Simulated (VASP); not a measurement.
Input of a VASP 6.6.1 run:

Contents of INCAR:

```
SYSTEM = Co
ALGO = Normal ; EDIFF = 1E-7
EDIFFG = -0.01 ; ENCUT = 600
GGA = RE ; IBRION = 2
ISIF = 3 ; ISMEAR = -1
LASPH = .TRUE. ; LCHARG = .FALSE.
LREAL = .FALSE. ; LWAVE = .FALSE.
NELM = 100 ; NSW = 80
PREC = Accurate ; SIGMA = 0.1
```

KPOINTS

```
k-points
0
G
  14 14 4
  0 0 0
```

The input POSCAR:

```
Co
1.0
    2.5018845205      0.0000000000      0.0000000000
   -1.2509422603      2.1666955521      0.0000000000
    0.0000000000      0.0000000000      8.1711548441
Co
4
Direct
    0.0000000000      0.0000000000      0.0000000000
    0.0000000000      0.0000000000      0.5000000000
    0.3333333333      0.6666666667      0.2500000000
    0.6666666667      0.3333333333      0.7500000000
```

Potentials or basis: VASP PAW PBE potentials, release 64 (Co).

Launch:

```bash
$ cat potpaw_PBE.64/Co/POTCAR > POTCAR
$ mpirun -np 1 vasp_std > vasp.out
```

Estimate the space group after relaxing (to 0.05 Å).

P6_3/mmc (No. 194).

Estimate the relaxed cell.

a = 2.461 Å, b = 2.461 Å, c = 8.008 Å, α = 90.00°, β = 90.00°, γ = 120.00°.

Predict the relaxed volume.

10.50 Å³/atom.

Step by step:
```tsv
step	energy change (eV)	largest force (eV/Å)	pressure (GPa)	volume (Å³)
1	0.0000	0.0000	-10.90	44.29
2	0.0240	0.0000	15.44	39.64
3	-0.0831	0.0000	-0.12	42.01
4	-0.0831	0.0000	0.15	41.97
5	-0.0831	0.0000	-0.16	42.02
6	-0.0831	0.0000	-0.07	42.01
7	-0.0831	0.0000	-0.12	42.01
8	-0.0831	0.0000	-0.12	42.01
9	-0.0831	0.0000	-0.09	42.01
10	-0.0831	0.0000	0.04	41.99
```

Caveat: the bands computed are all filled at some k points, so no gap is given; the PAW data sets were made with another functional, which shifts forces and pressure a little; the run has no spin polarisation. Spin polarisation is off, so any magnetic state and its effect on volume and gap are missing.

Time and hardware: the revPBE cell relaxation behind this (4 atoms in its input) took 3.9 min on one MPI rank of Intel Xeon 6975P-C (Granite Rapids). The host was shared with other jobs, which can slow a run.

Checking the settings:

The output of the VASP run above holds a warning:

```
Your highest band is occupied at some k-points! Unless you are
performing a calculation for an insulator or semiconductor, without
unoccupied bands, you have included TOO FEW BANDS!! Please increase
the parameter NBANDS in file INCAR to ensure that the highest band
is unoccupied at all k-points. It is always recommended to include
a few unoccupied bands to accelerate the convergence of
molecular-dynamics runs (even for insulators or semiconductors),
since the presence of unoccupied bands improves wavefunction
prediction and helps to suppress 'band-crossings'.
```

With 22 bands the highest one wasn't always empty. A run without an empty band can't tell whether further states should be occupied, and if they should, its results are off.

So the calculation was run again with this line in the INCAR, and nothing else changed:

```
NBANDS = 31
```

The warning no longer appears.

|  | first run | second run |
| --- | --- | --- |
| relaxed volume per atom (Å³) | 10.50 | 10.50 |
| relaxed length of the first cell vector (Å) | 2.461 | 2.461 |
| relaxed length of the third cell vector (Å) | 8.008 | 8.008 |

Here the values hardly move, which could only be known by checking.

Both runs used VASP 6.6.1, the later one in a build with local bug fixes. The second took 5.1 min on one core of an Intel Xeon 6975P-C, on a shared host.
